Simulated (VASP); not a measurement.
# Mg3B (Pm-3m) in VASP: a series of runs

The runs below take Mg3B through single point, relaxation of cell and atoms, with PBE.

Everything below comes from runs of VASP 6.6.1. Logs are shortened: lines on timing, memory, paths and dates and some standing lists are left out, and cuts for length are marked.

### 1 The cell of the first run

Symmetry: Pm-3m, No. 221, cubic system. Conventional cell: a = 3.937 Å, b = 3.937 Å, c = 3.937 Å, α = 90.00°, β = 90.00°, γ = 90.00°. Within 3.7 Å of Mg (site symmetry 4/mmm) lie 8 Mg at 2.78 Å and 4 B at 2.78 Å. Within 3.7 Å of B (site symmetry m-3m) lie 12 Mg at 2.78 Å.

### 2 Single point, PBE

INCAR reads:

```
PREC     = Accurate       # precision mode
ENCUT    = 520            # plane-wave cutoff, eV
EDIFF    = 1E-6           # SCF threshold, eV
ISMEAR   = 0              # smearing method
SIGMA    = 0.1            # smearing width, eV
LREAL    = False          # projectors in reciprocal space
LASPH    = True           # aspherical terms in the spheres
NELM     = 60             # most SCF steps
ALGO     = Normal         # electronic algorithm
ISIF     = 2              # what is computed and relaxed
LWAVE    = False          # write WAVECAR
LCHARG   = False          # write CHGCAR
GGA      = PE             # functional
NBANDS   = 12             # bands
```

KPOINTS reads:

```
regular mesh
0
Gamma
  4 4 4
```

POSCAR reads:

```
Mg3B
1.0
    3.9368916194      0.0000000000      0.0000000000
    0.0000000000      3.9368916194      0.0000000000
    0.0000000000      0.0000000000      3.9368916194
Mg B
3 1
Direct
    0.0000000000      0.5000000000      0.5000000000
    0.5000000000      0.0000000000      0.5000000000
    0.5000000000      0.5000000000      0.0000000000
    0.0000000000      0.0000000000      0.0000000000
```

Potentials or basis: VASP PAW PBE potentials, release 64 (Mg, B).

Launch:

```bash
cat potpaw_PBE.64/Mg/POTCAR potpaw_PBE.64/B/POTCAR > POTCAR
mpirun -np 1 vasp_std > vasp.out
```

OUTCAR:

```text
PREC = Accurate
   ENCUT = 520
   EDIFF = 1E-6
   ISMEAR = 0
   LREAL = False
   LASPH = True
   NELM = 60
   ISIF = 2
   GGA = PE

 ion  position               nearest neighbor table
   1  0.000  0.500  0.500-   2 2.78   3 2.78   4 2.78   3 2.78   4 2.78   2 2.78   4 2.78   4 2.78
                             2 2.78   3 2.78   3 2.78   2 2.78
   2  0.500  0.000  0.500-   1 2.78   3 2.78   4 2.78   3 2.78   4 2.78   1 2.78   3 2.78   3 2.78
                             1 2.78   4 2.78   4 2.78   1 2.78
   3  0.500  0.500  0.000-   1 2.78   2 2.78   4 2.78   1 2.78   2 2.78   2 2.78   4 2.78   2 2.78
                             1 2.78   4 2.78   1 2.78   4 2.78
   4  0.000  0.000  0.000-   1 2.78   2 2.78   3 2.78   1 2.78   2 2.78   1 2.78   3 2.78   1 2.78
                             2 2.78   3 2.78   2 2.78   3 2.78

  LATTYP: Found a simple cubic cell.
 ALAT       =     3.9368916194

  Lattice vectors:

 A1 = (   3.9368916194,   0.0000000000,   0.0000000000)
 A2 = (   0.0000000000,   3.9368916194,   0.0000000000)
 A3 = (   0.0000000000,   0.0000000000,   3.9368916194)

Analysis of symmetry for initial positions (statically):
=====================================================================
 Subroutine PRICEL returns:
 Original cell was already a primitive cell.

 Routine SETGRP: Setting up the symmetry group for a
 simple cubic supercell.

 Subroutine GETGRP returns: Found 48 space group operations
 (whereof 48 operations were pure point group operations)
 out of a pool of 48 trial point group operations.

The static configuration has the point symmetry O_h .

Analysis of symmetry for dynamics (positions and initial velocities):
=====================================================================
 Subroutine PRICEL returns:
 Original cell was already a primitive cell.

 Routine SETGRP: Setting up the symmetry group for a
 simple cubic supercell.

 Subroutine GETGRP returns: Found 48 space group operations
 (whereof 48 operations were pure point group operations)
 out of a pool of 48 trial point group operations.

The dynamic configuration has the point symmetry O_h .

 Subroutine INISYM returns: Found 48 space group operations
 (whereof 48 operations are pure point group operations),
 and found     1 'primitive' translations

----------------------------------------------------------------------------------------

                                     Primitive cell

  volume of cell :      61.0183

  direct lattice vectors                    reciprocal lattice vectors
     3.936891619  0.000000000  0.000000000     0.254007501  0.000000000  0.000000000
     0.000000000  3.936891619  0.000000000     0.000000000  0.254007501  0.000000000
     0.000000000  0.000000000  3.936891619     0.000000000  0.000000000  0.254007501

  length of vectors
     3.936891619  3.936891619  3.936891619     0.254007501  0.254007501  0.254007501

  position of ions in fractional coordinates (direct lattice)
     0.000000000  0.500000000  0.500000000
     0.500000000  0.000000000  0.500000000
     0.500000000  0.500000000  0.000000000
     0.000000000  0.000000000  0.000000000

  ion indices of the primitive-cell ions
   primitive index   ion index
                 1           1
                 2           2
                 3           3
                 4           4

----------------------------------------------------------------------------------------

 KPOINTS: regular mesh

Automatic generation of k-mesh.
 Grid dimensions read from file:
 generate k-points for:    4    4    4

 Generating k-lattice:

  Cartesian coordinates                     Fractional coordinates (reciprocal lattice)
     0.063501875  0.000000000  0.000000000     0.250000000  0.000000000  0.000000000
     0.000000000  0.063501875  0.000000000     0.000000000  0.250000000  0.000000000
     0.000000000  0.000000000  0.063501875     0.000000000  0.000000000  0.250000000

  Length of vectors
     0.063501875  0.063501875  0.063501875

  Shift w.r.t. Gamma in fractional coordinates (k-lattice)
     0.000000000  0.000000000  0.000000000

 Subroutine IBZKPT returns following result:
 ===========================================

 Found     10 irreducible k-points:

 Following reciprocal coordinates:
            Coordinates               Weight
  0.000000  0.000000  0.000000      1.000000
  0.250000  0.000000  0.000000      6.000000
  0.500000  0.000000  0.000000      3.000000
  0.250000  0.250000  0.000000     12.000000
  0.500000  0.250000  0.000000     12.000000
  0.500000  0.500000  0.000000      3.000000
  0.250000  0.250000  0.250000      8.000000
  0.500000  0.250000  0.250000     12.000000
  0.500000  0.500000  0.250000      6.000000
  0.500000  0.500000  0.500000      1.000000
   k-points           NKPTS =     10   k-points in BZ     NKDIM =     10   number of bands    NBANDS=     12
   number of dos      NEDOS =    301   number of ions     NIONS =      4
   total plane-waves  NPLWV =  27000
[... 28 lines left out ...]
   EMIN   =  10.00;   EMAX   =-10.00  energy-range for DOS
   EFERMI =   0.00;   METHOD = LEGACY
   ISMEAR =     0;   SIGMA  =   0.10  broadening in eV -4-tet -1-fermi 0-gaus
   EFERMI_NEDOS =   21; number of points for ismear=-14 and -15
   IALGO  =     38    algorithm
   IMIX   =      4    mixing-type and parameters
     AMIX     =   0.40;   BMIX     =  1.00
     AMIX_MAG =   1.60;   BMIX_MAG =  1.00
  volume/ion in A,a.u.               =      15.25       102.94
  Fermi-wavevector in a.u.,A,eV,Ry     =   0.864972  1.634561 10.179568  0.748177
  Thomas-Fermi vector in A             =   1.983147
   LORBIT       =      0    0 simple, 1 ext, 2 COOP (PROOUT), +10 PAW based schemes
   GGA     = PE    functional components
   LHFCALC =     F    Hartree Fock is set to
   AEXX    =    0.0000 exact exchange contribution
   IVDW    =     0    specifies the selected vdW correction
   LEPSILON=     F    determine dielectric tensor
   LRPA    =     F    only Hartree local field effects (RPA)
 non-spin polarized calculation
 Gauss-broadening in eV      SIGMA  =   0.10
  energy-cutoff  :      520.00
  volume of cell :       61.02
 maximum number of plane-waves:      1671
 NGX is ok and might be reduce to    30
   NGX = 15   NGY = 15   NGZ = 15

 number of electron       9.0000000 magnetization

 Free energy of the ion-electron system (eV)
  ---------------------------------------------------
  ext. energy  EPLUGINS =         0.00000000
  ---------------------------------------------------
  free energy    TOTEN  =        -8.82401247 eV

  energy without entropy =       -8.81519071  energy(sigma->0) =       -8.81960159

 E-fermi :   4.3110     XC(G=0):  -9.6824

 val. band max:        4.1930494428   @ k =   0.5000   0.0000   0.0000
 cond. band min:       4.3293650648   @ k =   0.2500   0.2500   0.2500
 fundamental gap:      0.1363156220
 Fermi energy:         4.3109630181

 k-point     1 :       0.0000    0.0000    0.0000
  band No.  band energies     occupation
      1      -5.0331      2.00000
      2       2.5395      2.00000
      3       3.1416      2.00000
      4       3.1416      2.00000
      5       3.1416      2.00000
      6       6.4166      0.00000
      7       6.4166      0.00000
      8      10.0009      0.00000
      9      10.0009      0.00000
     10      10.0009      0.00000
     11      12.2191      0.00000
     12      12.3817      0.00000

 k-point     2 :       0.2500    0.0000    0.0000
  band No.  band energies     occupation
      1      -4.4893      2.00000
      2       0.0155      2.00000
      3       3.5442      2.00000
      4       3.5442      2.00000
      5       4.0277      1.99994
      6       6.8811      0.00000
      7       7.9577      0.00000
      8       8.1782      0.00000
      9       8.1782      0.00000
     10       9.5890      0.00000
     11      12.4241      0.00000
     12      12.4241      0.00000
[... 91 lines left out ...]
 k-point     9 :       0.5000    0.5000    0.2500
  band No.  band energies     occupation
      1      -1.6540      2.00000
      2       0.5090      2.00000
      3       0.5090      2.00000
      4       0.8882      2.00000
      5       2.9174      2.00000
      6       5.6019      0.00000
      7       5.6019      0.00000
      8       5.6891      0.00000
      9      10.8351      0.00000
     10      12.3798      0.00000
     11      12.3798      0.00000
     12      14.5506      0.00000

 k-point    10 :       0.5000    0.5000    0.5000
  band No.  band energies     occupation
      1      -1.0082      2.00000
      2       1.3911      2.00000
      3       1.3911      2.00000
      4       1.3911      2.00000
      5       1.8925      2.00000
      6       3.6643      2.00000
      7       3.6643      2.00000
      8       3.6643      2.00000
      9      13.1803      0.00000
     10      13.1803      0.00000
     11      13.1803      0.00000
     12      18.0610      0.00000

------------------------ aborting loop because EDIFF is reached ----------------------------------------

  FORCE on cell =-STRESS in cart. coord.  units (eV):
  Direction    XX          YY          ZZ          XY          YZ          ZX
  --------------------------------------------------------------------------------------
  -------------------------------------------------------------------------------------
  Total        2.0197440      2.0197440      2.0197440     -0.0000000     -0.0000000      0.0000000
  in kB       53.0330399     53.0330399     53.0330399     -0.0000000     -0.0000000      0.0000000
  external PRESSURE =      53.0330399 kB  Pullay stress =       0.0000000 kB

 VOLUME and BASIS-vectors are now :
 -----------------------------------------------------------------------------
  energy-cutoff  :      520.00
  volume of cell :       61.02
      direct lattice vectors                 reciprocal lattice vectors
     3.936891619  0.000000000  0.000000000     0.254007501  0.000000000  0.000000000
     0.000000000  3.936891619  0.000000000     0.000000000  0.254007501  0.000000000
     0.000000000  0.000000000  3.936891619     0.000000000  0.000000000  0.254007501

 POSITION                                       TOTAL-FORCE (eV/Angst)
 -----------------------------------------------------------------------------------
      0.00000      1.96845      1.96845         0.000000      0.000000      0.000000
      1.96845      0.00000      1.96845         0.000000      0.000000      0.000000
      1.96845      1.96845      0.00000         0.000000      0.000000      0.000000
      0.00000      0.00000      0.00000         0.000000      0.000000      0.000000
 -----------------------------------------------------------------------------------
    total drift:                               -0.000000     -0.000000      0.000000

  FREE ENERGIE OF THE ION-ELECTRON SYSTEM (eV)
  ---------------------------------------------------
  free  energy   TOTEN  =        -8.8240124680 eV

  energy  without entropy=       -8.8151907106  energy(sigma->0) =       -8.81960159
```

Wall time 14 s (1 thread of AMD EPYC 7R43 (Zen 3), shared host); peak memory 0.12 GiB.

What came out:

```yaml
Free_energy: -8.8240 eV
Pressure: 5.3 GPa
```

Levels at points of the mesh, in eV from the Fermi level:
```
           k point  band 1  band 2  band 3  band 4  band 5  band 6  band 7  band 8
(0.00, 0.00, 0.00)   -9.34   -1.77   -1.17   -1.17   -1.17    2.11    2.11    5.69
(0.50, 0.00, 0.00)   -7.65   -6.41   -0.12   -0.12    0.82    1.85    2.35    2.35
(0.50, 0.50, 0.00)   -6.36   -4.31   -4.31   -3.95    0.63    3.86    4.03    4.81
(0.50, 0.50, 0.50)   -5.32   -2.92   -2.92   -2.92   -2.42   -0.65   -0.65   -0.65
```

Caveat: the k points lie up to 0.40 Å⁻¹ apart.

### 3 Single point, PBE

This run uses another cell than the first one, of 16.58 Å³/atom, 1.087 times its volume.

INCAR reads:

```
SYSTEM = Mg3B
PREC     = Accurate       ! precision mode
ENCUT    = 520            ! plane-wave cutoff, eV
EDIFF    = 1E-6           ! SCF threshold, eV
ISMEAR   = 0              ! smearing method
SIGMA    = 0.1            ! smearing width, eV
LREAL    = .FALSE.        ! projectors in reciprocal space
LASPH    = .TRUE.         ! aspherical terms in the spheres
NELM     = 80             ! most SCF steps
ALGO     = Fast           ! electronic algorithm
ISIF     = 2              ! what is computed and relaxed
LWAVE    = .FALSE.        ! write WAVECAR
LCHARG   = .FALSE.        ! write CHGCAR
GGA      = PE             ! functional
NBANDS   = 12             ! bands
```

KPOINTS reads:

```
regular mesh
0
G
  4 4 4
  0 0 0
```

POSCAR reads:

```
Mg3B
1.0
    4.0474854100      0.0000000000      0.0000000000
    0.0000000000      4.0474854100      0.0000000000
    0.0000000000      0.0000000000      4.0474854100
Mg B
3 1
Direct
    0.0000000000      0.5000000000      0.5000000000
    0.5000000000      0.0000000000      0.5000000000
    0.5000000000      0.5000000000      0.0000000000
    0.0000000000      0.0000000000      0.0000000000
```

Potentials or basis: VASP PAW PBE potentials, release 64 (Mg, B).

Launch:

```bash
cat potpaw_PBE.64/Mg/POTCAR potpaw_PBE.64/B/POTCAR > POTCAR
mpirun -np 1 vasp_std > vasp.out
```

Wall time 12 s (1 thread of AMD EPYC 7R43 (Zen 3), shared host); peak memory 0.12 GiB.

Results (log left out):

| Property | Result |
| --- | --- |
| Free energy | -8.9032 eV |
| Pressure | -0.2 GPa |

Levels at points of the mesh, in eV from the Fermi level:
| k point | band 1 | band 2 | band 3 | band 4 | band 5 | band 6 | band 7 | band 8 |
| --- | --- | --- | --- | --- | --- | --- | --- | --- |
| (0.00, 0.00, 0.00) | -8.95 | -1.89 | -1.12 | -1.12 | -1.12 | 1.97 | 1.97 | 5.26 |
| (0.50, 0.00, 0.00) | -7.37 | -6.14 | -0.09 | -0.09 | 0.83 | 1.36 | 2.18 | 2.18 |
| (0.50, 0.50, 0.00) | -6.19 | -4.11 | -4.11 | -3.83 | 0.63 | 3.46 | 3.79 | 4.43 |
| (0.50, 0.50, 0.50) | -5.25 | -2.74 | -2.74 | -2.74 | -2.34 | -0.76 | -0.76 | -0.76 |

Caveat: the k points lie up to 0.39 Å⁻¹ apart.

### 4 Relaxation of cell and atoms, PBE

INCAR reads:

```
SYSTEM = Mg3B
PREC     = Accurate       ! precision mode
ENCUT    = 600            ! plane-wave cutoff, eV
EDIFF    = 1E-7           ! SCF threshold, eV
ISMEAR   = 0              ! smearing method
SIGMA    = 0.1            ! smearing width, eV
LREAL    = .False.        ! projectors in reciprocal space
LASPH    = .True.         ! aspherical terms in the spheres
NELM     = 80             ! most SCF steps
ALGO     = Normal         ! electronic algorithm
ISIF     = 3              ! what is computed and relaxed
LWAVE    = .False.        ! write WAVECAR
LCHARG   = .False.        ! write CHGCAR
GGA      = PE             ! functional
IBRION   = 2              ! ionic algorithm
NSW      = 90             ! ionic steps
EDIFFG   = -0.04          ! ionic threshold
```

KPOINTS reads:

```
regular mesh
0
Gamma
  4 4 4
  0 0 0
```

POSCAR reads:

```
Mg3B
1.0
    3.9368916194      0.0000000000      0.0000000000
    0.0000000000      3.9368916194      0.0000000000
    0.0000000000      0.0000000000      3.9368916194
Mg B
3 1
Direct
    0.0000000000      0.5000000000      0.5000000000
    0.5000000000      0.0000000000      0.5000000000
    0.5000000000      0.5000000000      0.0000000000
    0.0000000000      0.0000000000      0.0000000000
```

Launch:

```bash
cat potpaw_PBE.64/Mg/POTCAR potpaw_PBE.64/B/POTCAR > POTCAR
mpirun -np 1 vasp_std > vasp.out
```

Run time: 22 s. Hardware: 1 thread of AMD EPYC 7R43 (Zen 3), shared host; peak memory 0.15 GiB.

The run converged. Its results:

| Property | Result |
| --- | --- |
| Free energy | -8.9035 eV |
| Relaxed volume | 16.54 Å³/atom |
| Relaxed cell | a = 4.044 Å, b = 4.044 Å, c = 4.044 Å, α = 90.00°, β = 90.00°, γ = 90.00° |
| Space group after relaxing (to 0.05 Å) | Pm-3m (No. 221) |
| Energy gained by relaxing | 19.7 meV/atom |
| Ionic steps | 3 |
| Pressure after relaxing | 0.0 GPa |

Step by step:
| step | energy change (eV) | largest force (eV/Å) | pressure (GPa) | volume (Å³) |
| --- | --- | --- | --- | --- |
| 1 | 0.0000 | 0.0000 | 5.30 | 61.02 |
| 2 | -0.0781 | 0.0000 | 0.46 | 65.59 |
| 3 | -0.0789 | 0.0000 | -0.02 | 66.15 |

Final structure:
```yaml
crystal:
  lattice:
    - [4.04420, 0.00000, 0.00000]
    - [0.00000, 4.04420, 0.00000]
    - [0.00000, 0.00000, 4.04420]
  atoms:
    - { symbol: Mg, position: [0.00000, 0.50000, 0.50000] }
    - { symbol: Mg, position: [0.50000, 0.00000, 0.50000] }
    - { symbol: Mg, position: [0.50000, 0.50000, 0.00000] }
    - { symbol: B, position: [0.00000, 0.00000, 0.00000] }
```

Levels at points of the mesh, in eV from the Fermi level:
```tsv
k point	band 1	band 2	band 3	band 4	band 5	band 6	band 7	band 8
(0.00, 0.00, 0.00)	-8.96	-1.89	-1.12	-1.12	-1.12	1.97	1.97	5.27
(0.50, 0.00, 0.00)	-7.38	-6.15	-0.09	-0.09	0.83	1.37	2.18	2.18
(0.50, 0.50, 0.00)	-6.20	-4.11	-4.11	-3.84	0.63	3.47	3.80	4.44
(0.50, 0.50, 0.50)	-5.26	-2.75	-2.75	-2.75	-2.34	-0.75	-0.75	-0.75
```

Caveat: the k points lie up to 0.39 Å⁻¹ apart in the final cell; the bands computed are all filled at some k points, so no gap is given.

### 5 Single point, PBE

This run uses another cell than the first one, of 16.53 Å³/atom, 1.084 times its volume.

INCAR reads:

```
SYSTEM = Mg3B
PREC = Accurate ; ENCUT = 520
EDIFF = 1E-6 ; ISMEAR = 0
SIGMA = 0.1 ; LREAL = .False.
LASPH = .True. ; NELM = 100
ALGO = Normal ; ISIF = 2
LWAVE = .False. ; LCHARG = .False.
GGA = PE ; NBANDS = 12
```

KPOINTS reads:

```
Automatic mesh
0
Gamma
  12 12 12
  0 0 0
```

POSCAR reads:

```
Mg3B
1.0
    4.0439356819      0.0000000000      0.0000000000
    0.0000000000      4.0439356819      0.0000000000
    0.0000000000      0.0000000000      4.0439356819
Mg B
3 1
Direct
    0.0000000000      0.5000000000      0.5000000000
    0.5000000000      0.0000000000      0.5000000000
    0.5000000000      0.5000000000      0.0000000000
    0.0000000000      0.0000000000      0.0000000000
```

Launch:

```bash
cat potpaw_PBE.64/Mg/POTCAR potpaw_PBE.64/B/POTCAR > POTCAR
mpirun -np 1 vasp_std > vasp.out
```

Wall time 46 s (1 thread of AMD EPYC 7R43 (Zen 3), shared host); peak memory 0.17 GiB.

The run converged. Its results:

| Property | Result |
| --- | --- |
| Free energy | -8.9898 eV |
| Pressure | -0.1 GPa |

Levels at points of the mesh, in eV from the Fermi level:
| k point | band 1 | band 2 | band 3 | band 4 | band 5 | band 6 | band 7 | band 8 |
| --- | --- | --- | --- | --- | --- | --- | --- | --- |
| (0.00, 0.00, 0.00) | -8.74 | -1.67 | -0.90 | -0.90 | -0.90 | 2.21 | 2.21 | 5.49 |
| (0.50, 0.00, 0.00) | -7.16 | -5.92 | 0.12 | 0.12 | 1.05 | 1.59 | 2.42 | 2.42 |
| (0.50, 0.50, 0.00) | -5.99 | -3.88 | -3.88 | -3.60 | 0.83 | 3.70 | 4.04 | 4.66 |
| (0.50, 0.50, 0.50) | -5.05 | -2.52 | -2.52 | -2.52 | -2.11 | -0.51 | -0.51 | -0.51 |

### 6 The runs side by side

```tsv
task	cell	k mesh	cutoff (eV)	gap on the mesh (eV)	pressure (GPa)
single point	a = 3.937 Å, 4 atoms	4 × 4 × 4	520	none	5.3
single point	a = 4.047 Å, 4 atoms	4 × 4 × 4	520	none	-0.2
relaxation of cell and atoms	relaxed from a = 3.937 Å, 4 atoms	4 × 4 × 4	600	-	0.0
single point	a = 4.044 Å, 4 atoms	12 × 12 × 12	520	none	-0.1
```

Alike in all rows: level PBE; potentials or basis VASP PAW PBE potentials, release 64 (Mg, B); no spin polarisation; smearing gaussian 0.1 eV.

Caveats: some runs use coarse meshes; the bands computed are all filled at some k points, so no gap is given (some runs).

Total energies depend on the potentials used, so only differences within one code and one set of settings carry meaning.

Follow-up:

The output of one of the VASP runs behind these results (Mg3B, PBE, 4×4×4 mesh) holds a warning:

```
Your highest band is occupied at some k-points! Unless you are
performing a calculation for an insulator or semiconductor, without
unoccupied bands, you have included TOO FEW BANDS!! Please increase
the parameter NBANDS in file INCAR to ensure that the highest band
is unoccupied at all k-points. It is always recommended to include
a few unoccupied bands to accelerate the convergence of
molecular-dynamics runs (even for insulators or semiconductors),
since the presence of unoccupied bands improves wavefunction
prediction and helps to suppress 'band-crossings'.
```

With 8 bands the highest one wasn't always empty. A run without an empty band can't tell whether further states should be occupied, and if they should, its results are off.

The run was repeated with this line in the INCAR, and nothing else changed:

```
NBANDS = 14
```

The warning no longer appears.

|  | first run | second run |
| --- | --- | --- |
| energy per atom, σ → 0 (eV) | -2.2247 | -2.2247 |
| relaxed volume per atom (Å³) | 16.54 | 16.54 |
| relaxed length of the first cell vector (Å) | 4.044 | 4.044 |

Here the values hardly move, which could only be known by checking.

Both runs used VASP 6.6.1, the later one in a build with local bug fixes. The second took 20 s on one core of an Intel Xeon 6975P-C, on a shared host.
